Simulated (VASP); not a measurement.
# GaAs (F-43m) in VASP: notebook

The runs below take GaAs through dielectric tensor, with r2SCAN.

All numbers are computed with VASP 6.6.1; they aren't measurements. Logs are shortened: lines on timing, memory, paths and dates and some standing lists are left out, and cuts for length are marked.

### Step 1. The cell of the first run

The structure is cubic, space group F-43m (No. 216). The conventional cell has a = 5.440 Å, b = 5.440 Å, c = 5.440 Å, α = 90.00°, β = 90.00°, γ = 90.00°. Within 3.1 Å of Ga (site symmetry -43m) lie 4 As at 2.36 Å. As (site symmetry -43m) has 4 Ga at 2.36 Å within 3.1 Å.

### Step 2. Dielectric tensor, r2SCAN (strain -4.0%)

INCAR reads:

```
SYSTEM = GaAs
  PREC = Accurate
  ENCUT = 520
  EDIFF = 1E-8
  ISMEAR = 0
  SIGMA = 0.01
  LREAL = .False.
  LASPH = .True.
  NELM = 80
  ALGO = Normal
  ISIF = 2
  LWAVE = .False.
  LCHARG = .False.
  METAGGA = R2SCAN
  LMIXTAU = .True.
  LCALCEPS = .True.
```

KPOINTS reads:

```
regular mesh
0
Gamma
  6 6 6
  0 0 0
```

POSCAR reads:

```
GaAs
1.0
    0.0000000000      2.7197616916      2.7197616916
    2.7197616916      0.0000000000      2.7197616916
    2.7197616916      2.7197616916      0.0000000000
Ga As
1 1
Direct
    0.0000000000      0.0000000000      0.0000000000
    0.2500000000      0.2500000000      0.2500000000
```

Potentials or basis: VASP PAW PBE potentials, release 64 (Ga_d, As).

On the command line:

```sh
$ cat potpaw_PBE.64/Ga_d/POTCAR potpaw_PBE.64/As/POTCAR > POTCAR
$ mpirun -np 1 vasp_std > vasp.out
```

OUTCAR:

```text
SYSTEM = GaAs
   PREC = Accurate
   ENCUT = 520
   EDIFF = 1E-8
   ISMEAR = 0
   LREAL = .False.
   LASPH = .True.
   NELM = 80
   ISIF = 2
   METAGGA = R2SCAN

 ion  position               nearest neighbor table
   1  0.000  0.000  0.000-   2 2.36   2 2.36   2 2.36   2 2.36
   2  0.250  0.250  0.250-   1 2.36   1 2.36   1 2.36   1 2.36

  LATTYP: Found a face centered cubic cell.
 ALAT       =     5.4395233832

  Lattice vectors:

 A1 = (   0.0000000000,   2.7197616916,   2.7197616916)
 A2 = (   2.7197616916,   0.0000000000,   2.7197616916)
 A3 = (   2.7197616916,   2.7197616916,   0.0000000000)

Analysis of symmetry for initial positions (statically):
=====================================================================
 Subroutine PRICEL returns:
 Original cell was already a primitive cell.

 Routine SETGRP: Setting up the symmetry group for a
 face centered cubic supercell.

 Subroutine GETGRP returns: Found 24 space group operations
 (whereof 24 operations were pure point group operations)
 out of a pool of 48 trial point group operations.

The static configuration has the point symmetry T_d .

Analysis of symmetry for dynamics (positions and initial velocities):
=====================================================================
 Subroutine PRICEL returns:
 Original cell was already a primitive cell.

 Routine SETGRP: Setting up the symmetry group for a
 face centered cubic supercell.

 Subroutine GETGRP returns: Found 24 space group operations
 (whereof 24 operations were pure point group operations)
 out of a pool of 48 trial point group operations.

The dynamic configuration has the point symmetry T_d .

 Subroutine INISYM returns: Found 24 space group operations
 (whereof 24 operations are pure point group operations),
 and found     1 'primitive' translations

----------------------------------------------------------------------------------------

                                     Primitive cell

  volume of cell :      40.2367

  direct lattice vectors                    reciprocal lattice vectors
     0.000000000  2.719761692  2.719761692    -0.183839636  0.183839636  0.183839636
     2.719761692  0.000000000  2.719761692     0.183839636 -0.183839636  0.183839636
     2.719761692  2.719761692  0.000000000     0.183839636  0.183839636 -0.183839636

  length of vectors
     3.846323871  3.846323871  3.846323871     0.318419590  0.318419590  0.318419590

  position of ions in fractional coordinates (direct lattice)
     0.000000000  0.000000000  0.000000000
     0.250000000  0.250000000  0.250000000

  ion indices of the primitive-cell ions
   primitive index   ion index
                 1           1
                 2           2

----------------------------------------------------------------------------------------

 KPOINTS: regular mesh

Automatic generation of k-mesh.
 Grid dimensions read from file:
 generate k-points for:    6    6    6

 Generating k-lattice:

  Cartesian coordinates                     Fractional coordinates (reciprocal lattice)
    -0.030639939  0.030639939  0.030639939     0.166666667  0.000000000  0.000000000
     0.030639939 -0.030639939  0.030639939     0.000000000  0.166666667  0.000000000
     0.030639939  0.030639939 -0.030639939     0.000000000  0.000000000  0.166666667

  Length of vectors
     0.053069932  0.053069932  0.053069932

  Shift w.r.t. Gamma in fractional coordinates (k-lattice)
     0.000000000  0.000000000  0.000000000

 Subroutine IBZKPT returns following result:
 ===========================================

 Found     16 irreducible k-points:

 Following reciprocal coordinates:
            Coordinates               Weight
  0.000000  0.000000  0.000000      1.000000
  0.166667  0.000000  0.000000      8.000000
  0.333333  0.000000  0.000000      8.000000
  0.500000  0.000000  0.000000      4.000000
  0.166667  0.166667  0.000000      6.000000
  0.333333  0.166667  0.000000     24.000000
[... 8 lines left out ...]
 -0.333333  0.333333  0.166667     24.000000
 -0.333333  0.500000  0.166667     12.000000
   k-points           NKPTS =     16   k-points in BZ     NKDIM =     16   number of bands    NBANDS=     13
   number of dos      NEDOS =    301   number of ions     NIONS =      2
   total plane-waves  NPLWV =  27000
   dimension x,y,z NGX =    30 NGY =   30 NGZ =   30
   dimension x,y,z NGXF=    60 NGYF=   60 NGZF=   60
   ions per type =               1   1
   NGX,Y,Z   is equivalent  to a cutoff of  12.97, 12.97, 12.97 a.u.
   NGXF,Y,Z  is equivalent  to a cutoff of  25.93, 25.93, 25.93 a.u.
 SYSTEM =  GaAs
   PREC   = accura    normal or accurate (medium, high low for compatibility)
   ISTART =      0    job   : 0-new  1-cont  2-samecut
   ICHARG =      2    charge: 1-file 2-atom 10-const
   ISPIN  =      1    spin polarized calculation?
   LNONCOLLINEAR =      F non collinear calculations
   LSORBIT =      F    spin-orbit coupling
   LASPH  =      T    aspherical Exc in radial PAW
   ENCUT  =  520.0 eV  38.22 Ry    6.18 a.u.   7.15  7.15  7.15*2*pi/ulx,y,z
   NELM   =     80;   NELMIN=  2; NELMDL= -5     # of ELM steps
   EDIFF  = 0.1E-07   stopping-criterion for ELM
   LREAL  =      F    real-space projection
   EDIFFG = 0.1E-06   stopping-criterion for IOM
   NSW    =      0    number of steps for IOM
   IBRION =     -1    ionic relax: 0-MD 1-quasi-New 2-CG
   NFREE  =      0    steps in history (QN), initial steepest desc. (CG)
   ISIF   =      2    stress and relaxation
   ISYM   =      2    0-nonsym 1-usesym 2-fastsym
   POTIM  = 0.5000    time-step for ionic-motion
   TEBEG  =    0.0;   TEEND  =   0.0 temperature during run
   PSTRESS=    0.0 pullay stress
   NELECT =      18.0000    total number of electrons
   NUPDOWN=      -1.0000    fix difference up-down
   EMIN   =  10.00;   EMAX   =-10.00  energy-range for DOS
   EFERMI =   0.00;   METHOD = LEGACY
   ISMEAR =     0;   SIGMA  =   0.01  broadening in eV -4-tet -1-fermi 0-gaus
   EFERMI_NEDOS =   21; number of points for ismear=-14 and -15
   IALGO  =     38    algorithm
   IMIX   =      4    mixing-type and parameters
     AMIX     =   0.40;   BMIX     =  1.00
     AMIX_MAG =   1.60;   BMIX_MAG =  1.00
  volume/ion in A,a.u.               =      20.12       135.77
  Fermi-wavevector in a.u.,A,eV,Ry     =   1.252059  2.366049 21.329199  1.567652
  Thomas-Fermi vector in A             =   2.385977
   LORBIT       =      0    0 simple, 1 ext, 2 COOP (PROOUT), +10 PAW based schemes
   METAGGA = R2SCAN    functional components
   LHFCALC =     F    Hartree Fock is set to
   AEXX    =    0.0000 exact exchange contribution
   IVDW    =     0    specifies the selected vdW correction
   LEPSILON=     F    determine dielectric tensor
   LRPA    =     F    only Hartree local field effects (RPA)
   LRPA       =     F
 non-spin polarized calculation
 Gauss-broadening in eV      SIGMA  =   0.01
  energy-cutoff  :      520.00
  volume of cell :       40.24
 maximum number of plane-waves:      1106
 NGX is ok and might be reduce to    30
   NGX = 15   NGY = 15   NGZ = 15

 number of electron      17.9999988 magnetization

 Free energy of the ion-electron system (eV)
  ---------------------------------------------------
  ext. energy  EPLUGINS =         0.00000000
  ---------------------------------------------------
  free energy    TOTEN  =       -26.86001459 eV

  energy without entropy =      -26.86001459  energy(sigma->0) =      -26.86001459

 E-fermi :   4.9082     XC(G=0): -10.8219

 val. band max:        4.8572165877   @ k =   0.0000   0.0000   0.0000
 cond. band min:   10000.0000000000   @ k =   0.0000   0.0000   0.0000
 fundamental gap:   9995.1427834123
 Fermi energy:         4.9081650609

 k-point     1 :       0.0000    0.0000    0.0000
  band No.  band energies     occupation
      1     -10.6399      2.00000
      2     -10.6392      2.00000
      3     -10.6386      2.00000
      4     -10.5134      2.00000
      5     -10.5134      2.00000
      6      -9.2845      2.00000
      7       4.8570      2.00000
      8       4.8572      2.00000
      9       4.8572      2.00000
     10   10000.0000      0.00000
     11   10000.0000      0.00000
     12   10000.0000      0.00000
     13   10000.0000      0.00000

 k-point     2 :       0.1667    0.0000    0.0000
  band No.  band energies     occupation
      1     -10.6866      2.00000
      2     -10.6300      2.00000
      3     -10.6292      2.00000
      4     -10.5138      2.00000
      5     -10.5137      2.00000
      6      -8.8799      2.00000
      7       2.0591      2.00000
      8       4.3885      2.00000
      9       4.3886      2.00000
     10   10000.0000      0.00000
     11   10000.0000      0.00000
     12   10000.0000      0.00000
     13   10000.0000      0.00000

 k-point     3 :       0.3333    0.0000    0.0000
  band No.  band energies     occupation
      1     -10.7543      2.00000
      2     -10.6142      2.00000
      3     -10.6136      2.00000
      4     -10.5114      2.00000
      5     -10.5111      2.00000
      6      -7.8412      2.00000
      7      -1.1161      2.00000
      8       3.7315      2.00000
      9       3.7316      2.00000
     10   10000.0000      0.00000
     11   10000.0000      0.00000
     12   10000.0000      0.00000
     13   10000.0000      0.00000
[... 305 lines left out ...]
 k-point    23 :       0.0000    0.1667    0.1667
  band No.  band energies     occupation
      1     -10.7052      2.00000
      2     -10.6206      2.00000
      3     -10.6206      2.00000
      4     -10.5226      2.00000
      5     -10.5084      2.00000
      6      -8.7489      2.00000
      7       2.2436      2.00000
      8       3.6124      2.00000
      9       3.6124      2.00000
     10   10000.0000      0.00000
     11   10000.0000      0.00000
     12   10000.0000      0.00000
     13   10000.0000      0.00000

 k-point    24 :       0.0000    0.3333    0.1667
  band No.  band energies     occupation
      1     -10.7561      2.00000
      2     -10.6067      2.00000
      3     -10.6029      2.00000
      4     -10.5275      2.00000
      5     -10.5048      2.00000
      6      -7.9147      2.00000
      7      -0.2455      2.00000
      8       2.6916      2.00000
      9       2.9475      2.00000
     10   10000.0000      0.00000
     11   10000.0000      0.00000
     12   10000.0000      0.00000
     13   10000.0000      0.00000

 [... further k-points ...]

------------------------ aborting loop because EDIFF is reached ----------------------------------------

            Ionic dipole moment: p[ion]=(     6.79940     6.79940     6.79940 ) |e| Angst

 Total electronic dipole moment: p[elc]=(     0.01288     0.01288     0.03242 ) |e| Angst

 MACROSCOPIC STATIC DIELECTRIC TENSOR (including local field effects)
 ------------------------------------------------------
           9.807034    -0.000000    -0.000000
           0.000000     9.807034    -0.000000
          -0.000000     0.000000     9.807034
 ------------------------------------------------------

 PIEZOELECTRIC TENSOR (including local field effects) (e Angst)
          XX          YY          ZZ          XY          YZ          ZX
  --------------------------------------------------------------------------------
  x     0.00000    -0.00000    -0.00000     0.00000    -1.84452     0.00000
  y     0.00000    -0.00000     0.00000    -0.00000    -0.00000    -1.84452
  z    -0.00000    -0.00000     0.00000    -1.84452     0.00000    -0.00000

 PIEZOELECTRIC TENSOR (including local field effects) (C/m^2)
          XX          YY          ZZ          XY          YZ          ZX
  --------------------------------------------------------------------------------
  x     0.00000    -0.00000    -0.00000     0.00000    -0.73447     0.00000
  y     0.00000    -0.00000     0.00000    -0.00000    -0.00000    -0.73447
  z    -0.00000    -0.00000     0.00000    -0.73447     0.00000    -0.00000

 BORN EFFECTIVE CHARGES (including local field effects) (in |e|, cummulative output)
 ---------------------------------------------------------------------------------
 ion    1
    1     1.93091    -0.00000    -0.00000
    2     0.00000     1.93091    -0.00000
    3     0.00000     0.00000     1.93091
 ion    2
    1    -1.93091     0.00000     0.00000
    2     0.00000    -1.93091     0.00000
    3     0.00000     0.00000    -1.93091

  FORCE on cell =-STRESS in cart. coord.  units (eV):
  Direction    XX          YY          ZZ          XY          YZ          ZX
  --------------------------------------------------------------------------------------
  -------------------------------------------------------------------------------------
  Total        3.0006847      3.0006847      3.0006847      0.0000000     -0.0000000     -0.0000000
  in kB      119.4836259    119.4836259    119.4836259      0.0000000     -0.0000000     -0.0000000
  external PRESSURE =     119.4836259 kB  Pullay stress =       0.0000000 kB

 VOLUME and BASIS-vectors are now :
 -----------------------------------------------------------------------------
  energy-cutoff  :      520.00
  volume of cell :       40.24
      direct lattice vectors                 reciprocal lattice vectors
     0.000000000  2.719761692  2.719761692    -0.183839636  0.183839636  0.183839636
     2.719761692  0.000000000  2.719761692     0.183839636 -0.183839636  0.183839636
     2.719761692  2.719761692  0.000000000     0.183839636  0.183839636 -0.183839636

 POSITION                                       TOTAL-FORCE (eV/Angst)
 -----------------------------------------------------------------------------------
      0.00000      0.00000      0.00000         0.000000      0.000000      0.000000
      1.35988      1.35988      1.35988        -0.000000     -0.000000     -0.000000
 -----------------------------------------------------------------------------------
    total drift:                                0.000009      0.000009      0.000009

  FREE ENERGIE OF THE ION-ELECTRON SYSTEM (eV)
  ---------------------------------------------------
  free  energy   TOTEN  =       -26.8600145854 eV

  energy  without entropy=      -26.8600145854  energy(sigma->0) =      -26.86001459
```

It took 21 min on 1 thread of Intel Xeon 6975P-C (Granite Rapids), shared host; peak memory 0.3 GiB.

What came out:

```yaml
Band_gap_on_the_k_mesh: 1.52 eV (least direct gap 1.96 eV)
Electronic_dielectric_tensor_diagonal: 9.81
Born_charges_mean_of_the_diagonal: Ga +1.93; As -1.93 e
```

Electronic dielectric tensor:
```
9.81 0.00 0.00
0.00 9.81 0.00
0.00 0.00 9.81
```

Born effective charge tensors (e):
atom 1, Ga
```
1.93 0.00 0.00
0.00 1.93 0.00
0.00 0.00 1.93
```
atom 2, As
```
-1.93  0.00  0.00
 0.00 -1.93  0.00
 0.00  0.00 -1.93
```

Dipole moments of the cell (e·Å, modulo the quantum; the electronic one includes what the last applied field induces): ionic 6.799, 6.799, 6.799; electronic 0.013, 0.013, 0.032

Caveat: the cell differs from its parent crystal (strain -4.0%); the PAW data sets were made with another functional, which shifts forces and pressure a little.

(Continued in part 2 of 2.)

Where the log of VASP gives a gap of about 10000 eV, its empty bands hold a placeholder energy. The results here don't use that gap.

A field or a displacement lowers the symmetry, so a later listing in VASP's log can have more k points than the NKPTS at its start.

Refining the calculation:

There is a warning in the output of one of the VASP runs behind these results (GaAs, r2SCAN, 6×6×6 mesh):

```
One or more components of EFIELD_PEAD are too large for comfort. In
all probability, you are too near to the onset of Zener tunneling.
Possible SOLUTIONS:
) Choose a smaller electric field.
) Use a less dense grid of k-points.
```

The finite field is too strong for this gap and k mesh. Near the onset of Zener tunnelling the polarised state is no longer stable, and the response needn't be linear. A weaker field also needs a tight EDIFF, as the signal shrinks with it.

So the calculation was run again with this line in the INCAR, and nothing else changed:

```
EFIELD_PEAD = 0.002 0.002 0.002
```

The warning no longer appears.

|  | first run | second run |
| --- | --- | --- |
| electronic dielectric constant, mean of the diagonal | 9.81 | 9.81 |
| largest Born charge in size, mean of the diagonal (e) | 1.93 | 1.96 |

With the change the largest Born charge rises by 0.03 e. The weaker field's signal is nearer the noise of the electronic convergence, so the difference is a guide to the uncertainty rather than a correction.

Both runs used VASP 6.6.1, the later one in a build with local bug fixes that don't change this comparison. The second took 10 min on one core of an Intel Xeon 6975P-C, on a shared host.
